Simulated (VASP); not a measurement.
## SbW2: relaxation of the atoms with PBEsol

The system is SbW2.

```
CELL_PARAMETERS angstrom
0.00000 3.13301 3.13301
3.13301 0.00000 3.13301
3.13301 3.13301 0.00000
ATOMIC_POSITIONS crystal
Sb 0.50000 0.50000 0.50000
W 0.25000 0.25000 0.25000
W 0.75000 0.75000 0.75000
```

The cell was built by a generator and needn't be a form met in nature.

```yaml
Program: VASP 6.6.1
Task: relaxation of the atoms
Functional: PBEsol
Potentials_or_basis: VASP PAW PBE potentials, release 64 (Sb, W_sv)
Cutoff: 520 eV
k_mesh: 7 × 7 × 7
Occupations: methfessel-paxton, width 0.1 eV
Spin: no spin polarisation
Further_INCAR_settings: ALGO = Fast; EDIFF = 1e-06; IBRION = 2; EDIFFG = -0.005; NSW = 40
```

```json
{"Pressure after relaxing": "-5.3 GPa"}
```

Final structure:
```
Sb W
1.0
     0.00000    3.13301    3.13301
     3.13301    0.00000    3.13301
     3.13301    3.13301    0.00000
Sb W
1 2
Direct
  0.50000 0.50000 0.50000
  0.25000 0.25000 0.25000
  0.75000 0.75000 0.75000
```

Levels at points of the mesh, in eV from the Fermi level:
```
           k point  band 15  band 16  band 17  band 18  band 19  band 20
(0.00, 0.00, 0.00)     0.80     1.66     1.66     1.69     4.48     4.54
```

Wall time 18 s on 1 thread of Intel(R) Xeon(R) 6975P-C (Granite Rapids) (shared host), peak memory 0.21 GiB.

Caveat: the relaxation stopped at its first step, so nothing moved; the bands computed are all filled at some k points, so no gap is given; the PAW data sets were made with another functional, which shifts forces and pressure a little. Spin-orbit coupling is left out, which matters for the levels of Sb, W.

Follow-up:

The output of the VASP run above holds a warning:

```
Your highest band is occupied at some k-points! Unless you are
performing a calculation for an insulator or semiconductor, without
unoccupied bands, you have included TOO FEW BANDS!! Please increase
the parameter NBANDS in file INCAR to ensure that the highest band
is unoccupied at all k-points. It is always recommended to include
a few unoccupied bands to accelerate the convergence of
molecular-dynamics runs (even for insulators or semiconductors),
since the presence of unoccupied bands improves wavefunction
prediction and helps to suppress 'band-crossings'.
```

With 20 bands the highest one wasn't always empty. A run without an empty band can't tell whether further states should be occupied, and if they should, its results are off.

The run was repeated with this line in the INCAR, all else as before:

```
NBANDS = 28
```

The warning no longer appears.

|  | first run | second run |
| --- | --- | --- |
| pressure (GPa) | -5.27 | -5.24 |

Here the values hardly move, which could only be known by checking.

Both runs used VASP 6.6.1, the later one in a build with local bug fixes. The second took 19 s on one core of an Intel Xeon 6975P-C, on a shared host.

The calculation was launched with:

```sh
cat potpaw_PBE.64/Sb/POTCAR potpaw_PBE.64/W_sv/POTCAR > POTCAR
mpirun -np 1 vasp_std > vasp.out
```
